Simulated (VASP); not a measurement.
A run of VASP 6.6.1 is set up as follows.

File INCAR:

```
  ALGO = Normal
  EDIFF = 1E-8
  ENCUT = 520
  ISIF = 2
  ISMEAR = 0
  LASPH = T
  LCALCEPS = T
  LCHARG = F
  LMIXTAU = T
  LREAL = F
  LWAVE = F
  METAGGA = R2SCAN
  NELM = 60
  PREC = Accurate
  SIGMA = 0.01
```

The input KPOINTS:

```
k-points
0
Gamma
  6 6 6
```

File POSCAR:

```
CdTe
1.0
    0.0000000000      3.4111533208      3.4111533208
    3.4111533208      0.0000000000      3.4111533208
    3.4111533208      3.4111533208      0.0000000000
Cd Te
1 1
Direct
    0.0000000000      0.0000000000      0.0000000000
    0.2500000000      0.2500000000      0.2500000000
```

Potentials or basis: VASP PAW PBE potentials, release 64 (Cd, Te).

Launch:

```console
$ cat potpaw_PBE.64/Cd/POTCAR potpaw_PBE.64/Te/POTCAR > POTCAR
$ mpirun -np 1 vasp_std > vasp.out
```

Task: Estimate the electronic dielectric tensor (diagonal).

Result: 7.77.

Task: Predict the Born charges (mean of the diagonal).

Result: Cd +2.45; Te -2.45 e.

Task: Estimate the band gap on the k mesh.

Result: 0.78 eV.

Dipole moments of the cell (e·Å, modulo the quantum; the electronic one includes what the last applied field induces): ionic 10.233, 10.233, 10.233; electronic 0.033, 0.033, 0.062

Caveat: the cell differs from its parent crystal (strain +4.0%); spin-orbit coupling is left out, which moves the levels of the heavy elements.

The VASP run behind this (2 atoms in its input) took 52 min on one MPI rank of Intel Xeon Platinum 8559C (Emerald Rapids). The host was shared with other jobs, which can slow a run.

A closer look at the VASP input:

The output of the VASP run above holds a warning:

```
One or more components of EFIELD_PEAD are too large for comfort. In
all probability, you are too near to the onset of Zener tunneling.
Possible SOLUTIONS:
) Choose a smaller electric field.
) Use a less dense grid of k-points.
```

The finite field is too strong for this gap and k mesh. Near the onset of Zener tunnelling the polarised state is no longer stable, and the response needn't be linear. A weaker field also needs a tight EDIFF, as the signal shrinks with it.

So the calculation was run again with this line in the INCAR, all else as before:

```
EFIELD_PEAD = 0.002 0.002 0.002
```

The warning no longer appears.

|  | first run | second run |
| --- | --- | --- |
| electronic dielectric constant, mean of the diagonal | 7.77 | 7.66 |
| largest Born charge in size, mean of the diagonal (e) | 2.45 | 2.44 |

With the change the dielectric constant falls by 0.11 (1.4 %). The weaker field's signal is nearer the noise of the electronic convergence, so the difference is a guide to the uncertainty rather than a correction.

Both runs used VASP 6.6.1, the later one in a build with local bug fixes that don't change this comparison. The second took 41 min on one core of an Intel Xeon Platinum 8375C, on a shared host.
